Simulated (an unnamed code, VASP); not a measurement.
## Cross-check of Te2Mo between VASP and the unnamed code

One calculation is typed for both programs; each brings its own data sets. How far apart do they land? The cell is taken from a series of runs on this material, whose earlier steps may have relaxed, scaled, displaced or heated it; both programs get it as it stands.

Calculated with the unnamed code; plane waves, with VASP 6.6.1 beside it; PBEsol.

## 1. Set-up

The cell holds 3 atoms: 1 Mo and 2 Te. Its edges and angles: a = 3.430 Å, b = 3.430 Å, c = 30.424 Å, α = 90.0°, β = 90.0°, γ = 120.0°. Vacuum lies along c.

Structure file:

```
Mo Te
1.0
     3.42960    0.00000    0.00000
    -1.71480    2.97012    0.00000
     0.00000    0.00000   30.42400
Mo Te
1 2
Direct
  0.00000 0.00000 0.32869
  0.33333 0.66667 0.38998
  0.66667 0.33333 0.26740
```

## 2. VASP: zone-centre phonons, PBEsol

Second derivatives magnify differences that forces hide, and they need a tight electronic threshold.

Lines of VASP's logs that name or quote its potential files are left out.

Contents of INCAR:

```
SYSTEM = Te2Mo
PREC = Accurate
ENCUT = 500
EDIFF = 1E-08
NELM = 120
ISMEAR = 1
SIGMA = 0.2
LREAL = .FALSE.
ALGO = Normal
GGA = PS
NBANDS = 19
LASPH = .TRUE.
LORBIT = 11
LWAVE = .FALSE.
LCHARG = .FALSE.
ISIF = 2
LDIPOL = .TRUE.
IDIPOL = 3
DIPOL = 0.5 0.5 0.329
LVHAR = .TRUE.
IBRION = 8
GGA_COMPAT = .FALSE.
NELMDL = -8
KPAR = 2
```

Contents of POSCAR:

```
Te2Mo
1.0
    3.4296028271      0.0000000000      0.0000000000
   -1.7148014135      2.9701231731      0.0000000000
    0.0000000000      0.0000000000     30.4240000000
Mo Te
1 2
Direct
    0.0000000000      0.0000000000      0.3286878780
    0.3333333333      0.6666666667      0.3899785126
    0.6666666667      0.3333333333      0.2673972434
```

Contents of KPOINTS:

```
Automatic mesh
0
Gamma
15 15 1
0 0 0
```

PAW data sets: Mo_sv and Te (PBE family, release 64).

The run is started by

```bash
$ mpirun -np 2 vasp_std
```

Numbers of over 12 decimals in the logs are rounded to 6 here.

What it wrote:

```text
[banner, memory and clock lines left out]
running    2 mpi-ranks, on    1 nodes
 distrk:  each k-point on    1 cores,    2 groups
 distr:  one band on    1 cores,    1 groups

 POSCAR found type information on POSCAR MoTe
 POSCAR found :  2 types and       3 ions
|                                                                             |
|               ----> ADVICE to this user running VASP <----                  |
|                                                                             |
|     You enforced a specific xc type in the INCAR file but a different       |
|     [... a line on the potential file left out ...]
|     I HOPE YOU KNOW WHAT YOU ARE DOING!                                     |
|                                                                             |

 LDA part: xc-table for (Slater+PW92), standard interpolation
 POSCAR, INCAR and KPOINTS ok, starting setup
 FFT: planning ... GRIDC
 FFT: planning ... GRID_SOFT
 FFT: planning ... GRID
 WAVECAR not read
 entering main loop
       N       E                     dE             d eps       ncg     rms          rms(c)
DAV:   1     0.131171117422E+03    0.13117E+03   -0.12071E+04  1458   0.972E+02
DAV:   2    -0.952949247676E+01   -0.14070E+03   -0.13834E+03  1476   0.194E+02
DAV:   3    -0.196160154998E+02   -0.10087E+02   -0.99986E+01  1396   0.465E+01
DAV:   4    -0.198560473698E+02   -0.24003E+00   -0.23937E+00  1531   0.720E+00
DAV:   5    -0.198589610194E+02   -0.29136E-02   -0.29118E-02  1438   0.835E-01
DAV:   6    -0.198590267724E+02   -0.65753E-04   -0.65752E-04  1547   0.106E-01
DAV:   7    -0.198590277503E+02   -0.97788E-06   -0.97746E-06  1442   0.125E-02
DAV:   8    -0.198590277772E+02   -0.26921E-07   -0.26402E-07  1542   0.164E-03    0.164E+01
DAV:   9    -0.193788057076E+02    0.48022E+00   -0.40347E+00  1074   0.117E+01    0.614E+00
DAV:  10    -0.194223528078E+02   -0.43547E-01   -0.50298E+00  1093   0.996E+00    0.451E+00
DAV:  11    -0.191125221075E+02    0.30983E+00   -0.17374E+00  1064   0.635E+00    0.151E+00
DAV:  12    -0.191176164767E+02   -0.50944E-02   -0.10163E-01  1242   0.169E+00    0.935E-01
DAV:  13    -0.191097492237E+02    0.78673E-02   -0.49494E-02  1121   0.128E+00    0.189E-01
DAV:  14    -0.191096876536E+02    0.61570E-04   -0.14636E-03  1225   0.227E-01    0.123E-01
[...]
DAV:  24    -0.191104299287E+02   -0.62221E-05   -0.19141E-07  1254   0.158E-03    0.149E-03
DAV:  25    -0.191104325213E+02   -0.25926E-05   -0.38684E-08  1107   0.485E-04    0.891E-04
DAV:  26    -0.191104342058E+02   -0.16845E-05   -0.14366E-08   973   0.343E-04    0.418E-04
DAV:  27    -0.191104351043E+02   -0.89842E-06   -0.12175E-08  1089   0.467E-04    0.340E-04
DAV:  28    -0.191104353053E+02   -0.20102E-06    0.15157E-09   911   0.121E-04    0.244E-04
DAV:  29    -0.191104353855E+02   -0.80219E-07    0.20884E-09   862   0.114E-04    0.500E-05
DAV:  30    -0.191104354044E+02   -0.18910E-07    0.26517E-09   791   0.586E-05    0.236E-05
DAV:  31    -0.191104354125E+02   -0.81041E-08    0.27636E-09   734   0.218E-05
   1 F= -.19110435E+02 E0= -.19111867E+02  d E =0.429617E-02
 Linear response reoptimize wavefunctions to high precision
DAV:   1    -0.191104354145E+02   -0.19568E-08    0.27916E-09   833   0.102E-05
DAV:   2    -0.191104354144E+02    0.34561E-10    0.28095E-09   677   0.414E-06
DAV:   3    -0.191104354145E+02   -0.54570E-10    0.28007E-09   638   0.215E-06
 Linear response DOF=           4
 Linear response progress:
  Degree of freedom:   1/  4
       N       E                     dE             d eps       ncg     rms          rms(c)
RMM:   1    -0.778239762528E+00   -0.77824E+00    0.41825E+00  2606   0.212E+01
RMM:   2    -0.576473777427E+00    0.20177E+00   -0.31008E-01  3692   0.379E+00    0.113E-01
RMM:   3    -0.577133521541E+00   -0.65974E-03   -0.55563E-03  4786   0.496E-01    0.580E-02
RMM:   4    -0.576480932939E+00    0.65259E-03   -0.44526E-04  5386   0.135E-01    0.234E-02
RMM:   5    -0.576301269107E+00    0.17966E-03   -0.77428E-05  5500   0.449E-02    0.457E-03
RMM:   6    -0.576344243822E+00   -0.42975E-04   -0.29243E-05  5274   0.161E-02    0.199E-03
RMM:   7    -0.576354372045E+00   -0.10128E-04   -0.76981E-06  5503   0.721E-03    0.119E-03
RMM:   8    -0.576370216143E+00   -0.15844E-04   -0.41240E-06  4991   0.396E-03    0.636E-04
RMM:   9    -0.576374424485E+00   -0.42083E-05   -0.10821E-06  5284   0.198E-03    0.862E-05
RMM:  10    -0.576374524267E+00   -0.99782E-07   -0.11435E-06  5788   0.105E-03    0.868E-05
RMM:  11    -0.576375485917E+00   -0.96165E-06   -0.39344E-07  5545   0.604E-04    0.434E-05
RMM:  12    -0.576376416753E+00   -0.93084E-06   -0.27089E-07  5406   0.375E-04    0.112E-05
RMM:  13    -0.576376633266E+00   -0.21651E-06    0.37216E-09  5977   0.207E-04    0.756E-06
RMM:  14    -0.576376852616E+00   -0.21935E-06   -0.68420E-08  5574   0.127E-04    0.265E-06
RMM:  15    -0.576376962170E+00   -0.10955E-06   -0.13948E-08  5817   0.778E-05    0.114E-06
RMM:  16    -0.576377016823E+00   -0.54653E-07   -0.43951E-08  5900   0.477E-05    0.115E-06
RMM:  17    -0.576377048800E+00   -0.31977E-07    0.51975E-10  5737   0.300E-05    0.689E-07
RMM:  18    -0.576377056859E+00   -0.80589E-08   -0.22885E-08  5082   0.188E-05    0.799E-07
 first order change of Fermi-energy   0.17633E-03
 force on displaced ion       1 direction 1 :  -8.395   0.000   0.000
 Linear response progress:
  Degree of freedom:   2/  4
       N       E                     dE             d eps       ncg     rms          rms(c)
RMM:   1    -0.916654073206E+00   -0.91665E+00    0.50043E+00  1227   0.209E+01
RMM:   2    -0.740014248206E+00    0.17664E+00   -0.32283E-01  1710   0.362E+00    0.569E-01
RMM:   3    -0.717749959990E+00    0.22264E-01   -0.14411E-01  1962   0.123E+00    0.411E-01
RMM:   4    -0.699501121384E+00    0.18249E-01   -0.13444E-02  1771   0.446E-01    0.101E-01
RMM:   5    -0.699365221632E+00    0.13590E-03   -0.19690E-03  2029   0.161E-01    0.515E-02
RMM:   6    -0.699433977978E+00   -0.68756E-04   -0.10059E-04  2182   0.455E-02    0.454E-02
RMM:   7    -0.699539638129E+00   -0.10566E-03   -0.52106E-05  1826   0.331E-02    0.154E-02
RMM:   8    -0.699704866538E+00   -0.16523E-03   -0.48123E-05  1883   0.257E-02    0.954E-03
RMM:   9    -0.699737021303E+00   -0.32155E-04   -0.48836E-06  2204   0.950E-03    0.851E-03
RMM:  10    -0.699805600925E+00   -0.68580E-04    0.23733E-06  2073   0.595E-03    0.565E-03
RMM:  11    -0.699949290258E+00   -0.14369E-03   -0.81688E-06  1875   0.910E-03    0.284E-03
RMM:  12    -0.699977922150E+00   -0.28632E-04   -0.25700E-06  1960   0.428E-03    0.136E-03
RMM:  13    -0.699991932696E+00   -0.14011E-04   -0.10576E-06  1935   0.300E-03    0.124E-03
RMM:  14    -0.699990746932E+00    0.11858E-05   -0.65113E-07  2069   0.199E-03    0.710E-04
[...]
RMM:  20    -0.699970370055E+00    0.12236E-06   -0.24919E-08  2025   0.451E-05    0.258E-05
RMM:  21    -0.699970349814E+00    0.20240E-07   -0.37837E-09  2036   0.234E-05    0.126E-05
RMM:  22    -0.699970613741E+00   -0.26393E-06   -0.12240E-09  1983   0.161E-05    0.675E-06
RMM:  23    -0.699970847501E+00   -0.23376E-06   -0.59453E-09  2060   0.845E-06    0.220E-06
RMM:  24    -0.699971158458E+00   -0.31096E-06   -0.79034E-09  1954   0.713E-06    0.284E-06
RMM:  25    -0.699971254706E+00   -0.96248E-07   -0.17533E-09  1805   0.480E-06    0.212E-06
RMM:  26    -0.699971273530E+00   -0.18825E-07   -0.28906E-09  1553   0.319E-06    0.571E-07
RMM:  27    -0.699971276679E+00   -0.31486E-08   -0.32680E-11  1365   0.246E-06    0.454E-07
 first order change of Fermi-energy   0.10810E+00
 force on displaced ion       1 direction 3 :  -0.000   0.000 -43.230
 Linear response progress:
  Degree of freedom:   3/  4
       N       E                     dE             d eps       ncg     rms          rms(c)
RMM:   1    -0.391518852362E-01   -0.39152E-01   -0.14161E-02 10593   0.916E-01
RMM:   2    -0.357388777001E-01    0.34130E-02   -0.39731E-03  7324   0.299E-01    0.686E-02
RMM:   3    -0.357976104366E-01   -0.58733E-04   -0.28265E-04  7347   0.731E-02    0.389E-02
RMM:   4    -0.358027614918E-01   -0.51511E-05   -0.23251E-05  7610   0.228E-02    0.240E-02
RMM:   5    -0.358121309212E-01   -0.93694E-05   -0.95916E-06  7210   0.154E-02    0.261E-03
RMM:   6    -0.358059740053E-01    0.61569E-05   -0.59038E-08  7903   0.398E-03    0.819E-04
RMM:   7    -0.358032584436E-01    0.27156E-05    0.75284E-08  7879   0.988E-04    0.576E-04
RMM:   8    -0.358028778822E-01    0.38056E-06   -0.94071E-09  7401   0.384E-04    0.366E-04
RMM:   9    -0.358026970677E-01    0.18081E-06   -0.94895E-09  7240   0.224E-04    0.767E-05
RMM:  10    -0.358026997895E-01   -0.27219E-08   -0.19880E-08  8330   0.701E-05    0.439E-05
 first order change of Fermi-energy   0.14002E-03
 force on displaced ion       2 direction 1 :  -5.071   0.000  -0.001
 Linear response progress:
  Degree of freedom:   4/  4
       N       E                     dE             d eps       ncg     rms          rms(c)
RMM:   1    -0.129430388620E+00   -0.12943E+00   -0.47095E-02  2642   0.175E+00
RMM:   2    -0.891542924422E-01    0.40276E-01   -0.13596E-02  1786   0.599E-01    0.333E-01
RMM:   3    -0.853038200799E-01    0.38505E-02   -0.28960E-02  1840   0.509E-01    0.255E-01
RMM:   4    -0.812934170865E-01    0.40104E-02   -0.24819E-03  1578   0.200E-01    0.110E-01
RMM:   5    -0.813269337173E-01   -0.33517E-04   -0.22014E-04  1650   0.703E-02    0.793E-02
RMM:   6    -0.814577738700E-01   -0.13084E-03   -0.15707E-04  1617   0.665E-02    0.384E-02
RMM:   7    -0.814940466359E-01   -0.36273E-04   -0.37256E-05  1630   0.346E-02    0.148E-02
RMM:   8    -0.815729335899E-01   -0.78887E-04   -0.71045E-06  1837   0.115E-02    0.411E-03
RMM:   9    -0.816264070206E-01   -0.53473E-04   -0.15001E-06  1726   0.393E-03    0.174E-03
RMM:  10    -0.816494832402E-01   -0.23076E-04   -0.56826E-07  1684   0.239E-03    0.952E-04
RMM:  11    -0.816938403790E-01   -0.44357E-04   -0.99735E-07  1676   0.269E-03    0.853E-04
RMM:  12    -0.816983818567E-01   -0.45415E-05   -0.39367E-07  1803   0.133E-03    0.512E-04
RMM:  13    -0.817046736844E-01   -0.62918E-05   -0.37933E-07  1775   0.913E-04    0.189E-04
RMM:  14    -0.817053553002E-01   -0.68162E-06   -0.28307E-07  1951   0.896E-04    0.174E-04
RMM:  15    -0.817038084644E-01    0.15468E-05    0.11111E-07  1848   0.430E-04    0.747E-05
RMM:  16    -0.817030476978E-01    0.76077E-06   -0.12035E-07  1832   0.196E-04    0.370E-05
RMM:  17    -0.817013166294E-01    0.17311E-05    0.52128E-08  1878   0.232E-04    0.413E-05
RMM:  18    -0.817009964073E-01    0.32022E-06   -0.18428E-09  1789   0.500E-05    0.259E-05
RMM:  19    -0.817007100336E-01    0.28637E-06    0.79118E-08  1765   0.417E-05    0.697E-06
RMM:  20    -0.817007089188E-01    0.11148E-08    0.10461E-08  1761   0.175E-05    0.490E-06
 first order change of Fermi-energy  -0.14354E+00
 force on displaced ion       2 direction 3 :   0.000  -0.000  -4.451
 Linear response finished
```

OUTCAR, selected parts (step 2):

```text
ion  position               nearest neighbor table
   1  0.000  0.000  0.329-   3 2.72   2 2.72   3 2.72   2 2.72   3 2.72   2 2.72
   2  0.333  0.667  0.390-   1 2.72   1 2.72   1 2.72
   3  0.667  0.333  0.267-   1 2.72   1 2.72   1 2.72

  LATTYP: Found a hexagonal cell.
 ALAT       =     3.4296028271
 C/A-ratio  =     8.8709980525

 Subroutine GETGRP returns: Found 12 space group operations
 (whereof  6 operations were pure point group operations)

The static configuration has the point symmetry C_3v.
 The point group associated with its full space group is D_3d.

 Found     27 irreducible k-points:

   k-points           NKPTS =     27   k-points in BZ     NKDIM =     27   number of bands    NBANDS=     19

   dimension x,y,z NGX =    28 NGY =   28 NGZ =  224
   dimension x,y,z NGXF=    56 NGYF=   56 NGZF=  448

   ENCUT  =  500.0 eV  36.75 Ry    6.06 a.u.   6.25  6.25 55.47*2*pi/ulx,y,z

   NELECT =      26.0000    total number of electrons

 k-points in reciprocal lattice and weights: Automatic mesh
   0.00000000  0.00000000  0.00000000       0.004
   0.06666667  0.00000000  0.00000000       0.027
   0.13333333  0.00000000  0.00000000       0.027
   0.20000000 -0.00000000  0.00000000       0.027
   0.26666667  0.00000000  0.00000000       0.027
   0.33333333  0.00000000  0.00000000       0.027
   0.40000000 -0.00000000  0.00000000       0.027
   0.46666667 -0.00000000  0.00000000       0.027
   0.06666667  0.06666667  0.00000000       0.027
[...]
0.33333333  0.26666667  0.00000000       0.053
   0.33333333  0.33333333  0.00000000       0.009

 dipolmoment           0.000000      0.000000      0.000000 electrons x Angstroem

 average (electrostatic) potential at core
       1 -82.9348       2 -95.7521       3 -95.7521

  Total        0.0416583      0.0416583      0.0932935      0.0000000      0.0000000      0.0000000
  in kB        0.2153661      0.2153661      0.4823114      0.0000000      0.0000000      0.0000000
  external PRESSURE =       0.3043479 kB  Pullay stress =       0.0000000 kB

  energy-cutoff  :      500.00
  volume of cell :      309.91
      direct lattice vectors                 reciprocal lattice vectors
     3.429602827  0.000000000  0.000000000     0.291578953  0.168343187  0.000000000
    -1.714801414  2.970123173  0.000000000     0.000000000  0.336686374  0.000000000
     0.000000000  0.000000000 30.424000000     0.000000000  0.000000000  0.032868788

 POSITION                                       TOTAL-FORCE (eV/Angst)
 -----------------------------------------------------------------------------------
      0.00000      0.00000     10.00000         0.000000     -0.000000     -0.000000
     -0.00000      1.98008     11.86471         0.000000     -0.000000      0.027452
      1.71480      0.99004      8.13529        -0.000000      0.000000     -0.027452
 -----------------------------------------------------------------------------------
    total drift:                                0.000000      0.000000      0.000043

 Eigenvectors and eigenvalues of the dynamical matrix
 ----------------------------------------------------

   1 f  =   10.793388 THz    67.816856 2PiTHz  360.028664 cm-1    44.637845 meV
             X         Y         Z           dx          dy          dz
      0.000000  0.000000 10.000000    -0.000000   -0.000000    0.975159
     -0.000000  1.980082 11.864706    -0.000000   -0.000000   -0.156628
      1.714801  0.990041  8.135294     0.000000    0.000000   -0.156628

   2 f  =    5.423249 THz    34.075280 2PiTHz  180.900121 cm-1    22.428746 meV
             X         Y         Z           dx          dy          dz
      0.000000  0.000000 10.000000     0.801198    0.291829   -0.000000
     -0.000000  1.980082 11.864706    -0.347096   -0.126426    0.000000
      1.714801  0.990041  8.135294    -0.347096   -0.126426   -0.000000

   3 f  =    5.423249 THz    34.075280 2PiTHz  180.900121 cm-1    22.428746 meV
             X         Y         Z           dx          dy          dz
      0.000000  0.000000 10.000000    -0.291829    0.801198   -0.000000
     -0.000000  1.980082 11.864706     0.126426   -0.347096   -0.000000
      1.714801  0.990041  8.135294     0.126426   -0.347096   -0.000000

   4 f  =    4.904216 THz    30.814095 2PiTHz  163.587021 cm-1    20.282197 meV
             X         Y         Z           dx          dy          dz
      0.000000  0.000000 10.000000     0.000000    0.000000   -0.000000
     -0.000000  1.980082 11.864706    -0.000000   -0.000000   -0.707107
      1.714801  0.990041  8.135294     0.000000    0.000000    0.707107

   5 f  =    3.376177 THz    21.213147 2PiTHz  112.617149 cm-1    13.962741 meV
             X         Y         Z           dx          dy          dz
      0.000000  0.000000 10.000000    -0.000000   -0.000000   -0.000000
     -0.000000  1.980082 11.864706     0.664405    0.242005   -0.000000
      1.714801  0.990041  8.135294    -0.664405   -0.242005    0.000000

   6 f  =    3.376177 THz    21.213147 2PiTHz  112.617149 cm-1    13.962741 meV
             X         Y         Z           dx          dy          dz
      0.000000  0.000000 10.000000    -0.000000   -0.000000   -0.000000
     -0.000000  1.980082 11.864706    -0.242005    0.664405   -0.000000
      1.714801  0.990041  8.135294     0.242005   -0.664405    0.000000

   7 f/i=    0.001864 THz     0.011713 2PiTHz    0.062184 cm-1     0.007710 meV
             X         Y         Z           dx          dy          dz
      0.000000  0.000000 10.000000    -0.253066   -0.457029    0.000000
     -0.000000  1.980082 11.864706    -0.292075   -0.527478    0.000000
      1.714801  0.990041  8.135294    -0.292075   -0.527478    0.000000

   8 f/i=    0.001864 THz     0.011713 2PiTHz    0.062184 cm-1     0.007710 meV
             X         Y         Z           dx          dy          dz
      0.000000  0.000000 10.000000     0.457029   -0.253066    0.000000
     -0.000000  1.980082 11.864706     0.527478   -0.292075   -0.000000
      1.714801  0.990041  8.135294     0.527478   -0.292075   -0.000000

   9 f/i=    3.656854 THz    22.976691 2PiTHz  121.979516 cm-1    15.123526 meV
             X         Y         Z           dx          dy          dz
      0.000000  0.000000 10.000000     0.000000    0.000000    0.221506
     -0.000000  1.980082 11.864706     0.000000    0.000000    0.689542
      1.714801  0.990041  8.135294     0.000000    0.000000    0.689542

 ELASTIC MODULI CONTR FROM IONIC RELAXATION (kBar)
 Direction    XX          YY          ZZ          XY          YZ          ZX
 --------------------------------------------------------------------------------
 XX        -104.8957    -60.9149   -195.5665     -0.0000     68.5636      0.0000
 YY         -60.9149   -104.8957   -195.5665     -0.0000    -68.5636     -0.0000
 ZZ        -195.5665   -195.5665   -461.3247     -0.0000      0.0000     -0.0000
 XY          -0.0000     -0.0000     -0.0000    -21.9904     -0.0000     61.4132
 YZ          68.5636    -68.5636      0.0000     -0.0000   -213.7739     -0.0000
 ZX           0.0000     -0.0000     -0.0000     61.4132     -0.0000   -171.5104
 --------------------------------------------------------------------------------

 vacuum level on the upper side and lower side of the slab         3.097         3.097
```

This run has no spin polarisation, so a moment on Mo, if there is one, isn't seen. Energies printed during the response cycles are not total energies of the cell. The PAW data sets were made with PBE, which is usual practice but a small mismatch for other functionals.

## Going back: the dipole correction in a response run

The input of VASP's phonon run in step 2 combines linear response (IBRION = 8) with the dipole correction (LDIPOL). VASP doesn't warn of that, but in this version the combination can spoil the modes that move atoms along the normal. The modes show it: a free slab can be moved in any direction at no cost, so three of them must be zero, yet only two lie within 10 cm⁻¹ of zero.

The rerun leaves the dipole correction out. Changes to INCAR:

```diff
-LDIPOL = .TRUE.
-IDIPOL = 3
-DIPOL = 0.5 0.5 0.329
-LVHAR = .TRUE.
```

VASP rounds the bands to 24 for these ranks. Before and after:

| run | LDIPOL |
| --- | --- |
| first run | on |
| rerun | off |
| finite displacements | on |

The modes in cm⁻¹, with imaginary ones negative and each column sorted, so that a row need not be the same vibration throughout:

| no. | first run | rerun | finite displacements |
| --- | --- | --- | --- |
| 1 | -122.0 | -0.1 | 0.0 |
| 2 | -0.1 | -0.1 | 0.0 |
| 3 | -0.1 | -0.1 | 0.0 |
| 4 | 112.6 | 112.6 | 112.6 |
| 5 | 112.6 | 112.6 | 112.6 |
| 6 | 163.6 | 163.6 | 163.5 |
| 7 | 180.9 | 180.9 | 180.8 |
| 8 | 180.9 | 180.9 | 180.8 |
| 9 | 360.0 | 250.0 | 250.0 |

Finite displacements (IBRION = 6) are an independent check, and do work with the dipole correction. Row by row, the rerun and that check differ by at most 0.1 cm⁻¹. The first run was on 2 MPI ranks of AMD EPYC 9R45 (Zen 5), shared host. The new runs used another build of VASP 6.6.1, on 16 MPI ranks of AMD EPYC (Zen 3) in a virtual machine, shared host.

Row by row, the first run and the rerun differ most at no. 1 (-122.0 against -0.1 cm⁻¹) and no. 9 (360.0 against 250.0 cm⁻¹). These values supersede the first ones. Other numbers and conclusions above still rest on the first settings, and may be off too.

[end of part 1 of 2]

[Lines on the potential files, build, host, timing and source positions are cut from VASP's logs without a mark.]

[Logs are printed without paths, hosts, clocks, repeated set-up lines and the standing remarks that a program may print on its own settings, such as how far it seeks lower states.]

[Hosts, paths, dates, database ids (printed as entryN), source tags and the programs' standing remarks are cut or masked in the printed files.]

[VASP runs that did not converge can be left out without a line of their own.]
